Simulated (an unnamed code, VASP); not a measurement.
**SiO2 in two plane-wave programs**

Wanted: the spread between two codes on one cell, functional and k mesh. The cell is taken from a series of runs on this material, whose earlier steps may have relaxed, scaled, displaced or heated it; both programs get it as it stands.

Main program and level: unnamed code; plane waves, with VASP 6.6.1 beside it; PBEsol.

## Step 1: The starting structure

The cell holds 3 atoms: 1 Si and 2 O. Its edges and angles: a = 2.705 Å, b = 2.685 Å, c = 28.308 Å, α = 90.0°, β = 90.0°, γ = 120.2°. Vacuum lies along c.

## Step 2: unnamed code: zone-centre phonons, PBEsol, pair 1

The unnamed code runs on its PAW soft_1 files.

Second derivatives magnify differences that forces hide, and they need a tight electronic threshold.

File input.yaml:

```yaml
crystal:
  lattice:
    - [2.7051046317, 0.0, 0.0]
    - [-1.3525523158, 2.3194943871, 0.0]
    - [0.0, 0.0, 28.308]
  atoms:
    - { symbol: Si, position: [0.0, 0.0, 0.3532570298] }
    - { symbol: O, position: [0.3329417397, 0.6658834794, 0.3853556296] }
    - { symbol: O, position: [0.6670582603, 0.3341165206, 0.32115843] }
  periodic: [true, true, false]
kpoints:
  mp_grid: { grid: [12, 12, 1] }
hamiltonian:
  xc: pbesol
  pseudopotentials: { kind: paw, paw: { folder: soft_1 }, xc_functional: pbe }
scf:
  occupations: { method: fixed }
output:
  eigenvalues: true
phonons:
  method: dfpt
```

On the command line:

```
$ dft run input.yaml --threads 4 --pin off --max-ram 16384MiB --backend cpu --events-out ev --progress --plain --runs-dir out
```

Numbers of over 12 decimals in the logs are rounded to 6 here.

The program printed:

```text
Warning: crystal.symmetry: narrowed to the stabiliser of the run's FFT grids — unitary ops 4 → 2. A phonons.method: dfpt run fills in the rows of the dynamical matrix that it does not solve by its symmetry operations, which is exact only for operations that map its FFT grids onto themselves: filled in by any other, the frequencies could depend on the order in which like atoms are typed, or, by more than the grids' own error, on where the crystal sits among the grids' points. Excluded: 2 operations. The run can therefore solve more perturbations, solve them on more k-points, or both, and cost more. [rest of the remark cut]
Engine: dft, aarch64-unknown-linux-gnu
Pseudopotentials: kind: paw
Pseudopotential: Si, paw, valence charge 4, recommended cutoff 420 eV (normal), soft_1/Si.paw
Pseudopotential: O, paw, valence charge 6, recommended cutoff 420 eV (normal), soft_1/O.paw
Functional definition: PBEsol
  exchange = pbesol_x
  correlation = pbesol_c
Crystal: 3 atoms, lattice volume = 177.618 Å³
Basis set: ecut = 420 eV, 3517 PW (Γ), exchange–correlation on 40×40×384 points (8 copies of the dense FFT grid, shifted against one another)
Bands: 12, of which v1, the nominal top of the filled ones, is band 8 counted from 1 (7 counted from 0)
Symmetry: 4 space group operations
k-points: 43 of 144 (irreducible under 2 space group operations, time reversal used)
Non-local potential: Si, projectors of the file, l = 0: 2, l = 1: 2, l = 2: 1
Non-local potential: O, projectors of the file, l = 0: 2, l = 1: 2, l = 2: 1
PAW form: soft (Blöchl's): semilocal exchange-correlation on the pseudo side does not see the compensation charge
PAW frozen core: Si, regenerated for the run's functional, and the local potential with it (the file was generated under x = pbe(κ = 0.804, μ = 0.219515), c = pbe(β = 0.066725))
PAW frozen core: O, regenerated for the run's functional, and the local potential with it (the file was generated under x = pbe(κ = 0.804, μ = 0.219515), c = pbe(β = 0.066725))
PAW one-centre angular grid: Si, 110 points (default); XC on 64 Gauss nodes
PAW one-centre angular grid: O, 110 points (default); XC on 64 Gauss nodes
Initial density: superposition of atomic densities (neutral atoms: chi_scale 0, normalization atom)
Initial wavefunctions: pseudopotential atomic-orbital guess
Functional: x = pbesol(κ = 0.804, μ = 0.123457), c = pbesol(β = 0.046)
SCF iter   1: F=—  HF=-1747.806357 eV  |F-HF|=—  |Δ(HF+E_count)|=         —  Δρ=6.37e-2  dr2=6.22e0  ethr=3.10e-3  ⟨swp⟩=8.7  Hψ=4694  notcnv=0  defer=85
preconditioner: auto → none  [insulator: Δε(μ)=8.162 eV  Ē_g=19.352 eV  n_scr=16 (ndim 8)  ℏωp=11.1 eV  f_vac=0.804  ε∞_Penn≈1.3]
SCF iter   2: F=—  HF=-1746.156250 eV  |F-HF|=—  |Δ(HF+E_count)|=    1.65e0  Δρ=3.10e-2  dr2=7.72e-1  ethr=3.10e-3  ⟨swp⟩=6.4  Hψ=2397  notcnv=0  defer=76
SCF iter   3: F=—  HF=-1745.942323 eV  |F-HF|=—  |Δ(HF+E_count)|=   2.14e-1  Δρ=9.89e-3  dr2=6.57e-2  ethr=3.10e-3  ⟨swp⟩=4.2  Hψ=1548  notcnv=0  defer=82
SCF iter   4: F=—  HF=-1745.941985 eV  |F-HF|=—  |Δ(HF+E_count)|=   3.38e-4  Δρ=1.03e-3  dr2=2.14e-3  ethr=4.11e-4  ⟨swp⟩=3.6  Hψ=1007  notcnv=0  defer=86
SCF iter   5: F=—  HF=-1745.941558 eV  |F-HF|=—  |Δ(HF+E_count)|=   4.27e-4  Δρ=2.79e-4  dr2=5.74e-5  ethr=1.34e-5  ⟨swp⟩=5.3  Hψ=1453  notcnv=0  defer=86
SCF iter   6: F=—  HF=-1745.941558 eV  |F-HF|=—  |Δ(HF+E_count)|=   6.06e-7  Δρ=1.16e-4  dr2=1.12e-5  ethr=3.58e-7  ⟨swp⟩=3.7  Hψ=1222  notcnv=0  defer=86
SCF iter   7: F=—  HF=-1745.941554 eV  |F-HF|=—  |Δ(HF+E_count)|=   3.88e-6  Δρ=3.82e-5  dr2=1.10e-6  ethr=6.99e-8  ⟨swp⟩=2.7  Hψ=922  notcnv=0  defer=86
SCF iter   8: F=—  HF=-1745.941597 eV  |F-HF|=—  |Δ(HF+E_count)|=   4.34e-5  Δρ=2.10e-6  dr2=1.36e-8  ethr=6.90e-9  ⟨swp⟩=3.3  Hψ=1137  notcnv=0  defer=86
SCF iter   9: F=—  HF=-1745.941597 eV  |F-HF|=—  |Δ(HF+E_count)|=   5.35e-9  Δρ=4.80e-7  dr2=3.71e-10  ethr=8.53e-11  ⟨swp⟩=3.9  Hψ=1247  notcnv=0  defer=86
SCF iter  10: F=-1745.941597 eV  HF=-1745.941597 eV  |F-HF|=1.14e-12  |Δ(HF+E_count)|=  5.43e-11  Δρ=1.10e-7  dr2=1.43e-11  ethr=1.00e-12  ⟨swp⟩=31.0  Hψ=8145  notcnv=0
SCF 1 converged in 10 iterations: F = -1745.941597 eV  dr2 = 1.43e-11
  greatest PAW one-centre occupation: 0.863 electrons in one spin orbital (limit 2), on the O atom at site 2 (counted from 0), in its partial waves of l = 0
DFPT response loops at Γ: preconditioner auto → none (the input reference at scf.mixing.eps_inf says where Resta's filter doesn't serve); β = 0.50; Broyden in place of MSR1
SCF converged after 10 iterations
Free energy (F): -1745.941597 eV
Harris-Foulkes:  -1745.941597 eV  (|F-HF|=1.14e-12)
Internal energy: -1745.941597 eV  (E = F + TS)
E sigma→0 (E₀):  -1745.941597 eV
Fermi energy:    -8.964781 eV
--- Per-component energies (eV) ---
  E_band       = -255.037453
  E_kinetic    = 390.005276
  E_local      = -22922.783690  (includes V_loc(G=0)·N_el)
  E_nonlocal   = 125.160435
  E_hartree    = 11237.677631
  E_xc         = -200.222263
  E_vxc        = -233.284250  (∫ρ·V_xc dr)
  E_paw        = -812.592465  (= ΣΔE_a)
  E_vpaw       = -89.491944  (= ΣTr[D̂ρ^β])
  E_aug_tail   = 0.001596  (compensation charges beyond the density's cutoff)
  E_ewald      = 10436.709748
  E_core_change = 0.102137  (= ΣΔE_core)
  E_smearing   = -0.000000  (= −TS)
  E_closure    = 0.000000  (closes the sum)
  Σ components = -1745.941597   (vs F -1745.941597, Δ=0.00e0)
--- Band table (eV; the first three rows and the last of 43) ---
  k-point 0: bands = [... 4 lower, -10.9429, -9.8962, -9.8766, -9.5791, -2.2977, -0.6122 (-0.6123°), -0.1668, -0.0402]
  k-point 1: bands = [... 4 lower, -11.2020, -10.2772, -9.8761, -9.3074, -1.8644, -0.3175 (-0.3178°), 0.0715, 0.1510]
  k-point 2: bands = [... 4 lower, -11.6289, -11.1019, -9.8989, -9.0583, -0.9247 (-0.9247°), 0.2396 (0.2391°), 0.6090, 0.8362]
  k-point 42: bands = [... 4 lower, -13.6655, -12.0241, -10.3038, -9.1572, 1.2813, 3.3829 (3.3829°), 3.7861, 4.8147]
  ° read free of the cell's end (the report's vacuum.weakly_bound_levels)
--- Phonons (Γ-DFPT): 9 representative perturbations + reference, on 43 of 144 k-points (Σ response iterations 39) ---
  ASR residual: 1.794e-4 → 0.000e0 eV/Å²; symmetrization residual: 2.795e-6 eV/Å²
  The last average, over the group as it would stand without the narrowing to the FFT grids, took up to 5.002e-7 eV/Å² of the zone centre's force constants
  ASR residual per site (eV/Å²): 5.53e-5 1.79e-4 1.76e-4
  Γ frequencies (cm⁻¹): 0.00 0.00 0.00 536.65 545.13 546.73 568.42 683.32 939.42
  non-analytic LO–TO correction: not included (Born effective charges unavailable; polar crystals: no LO–TO splitting at Γ)
```

It took 21 s on 4 threads of Arm Neoverse V1, shared host; peak memory 0.67 GiB.

In the SCF lines HF is the Harris–Foulkes energy and dr2 the Hartree energy of the density residual, in eV; the loop may stop once dr2 is under the threshold and the program's other checks hold. Hψ counts applications of the Hamiltonian.

(Part 1 of 3 ends here.)

[Lines on the potential files, build, host, timing and source positions are cut from VASP's logs without a mark.]

[Logs are printed without paths, hosts, clocks, repeated set-up lines and the standing remarks that a program may print on its own settings, such as how far it seeks lower states.]

[Hosts, paths, dates, database ids (printed as entryN), source tags and the programs' standing remarks are cut or masked in the printed files.]

[VASP runs that did not converge can be left out without a line of their own.]
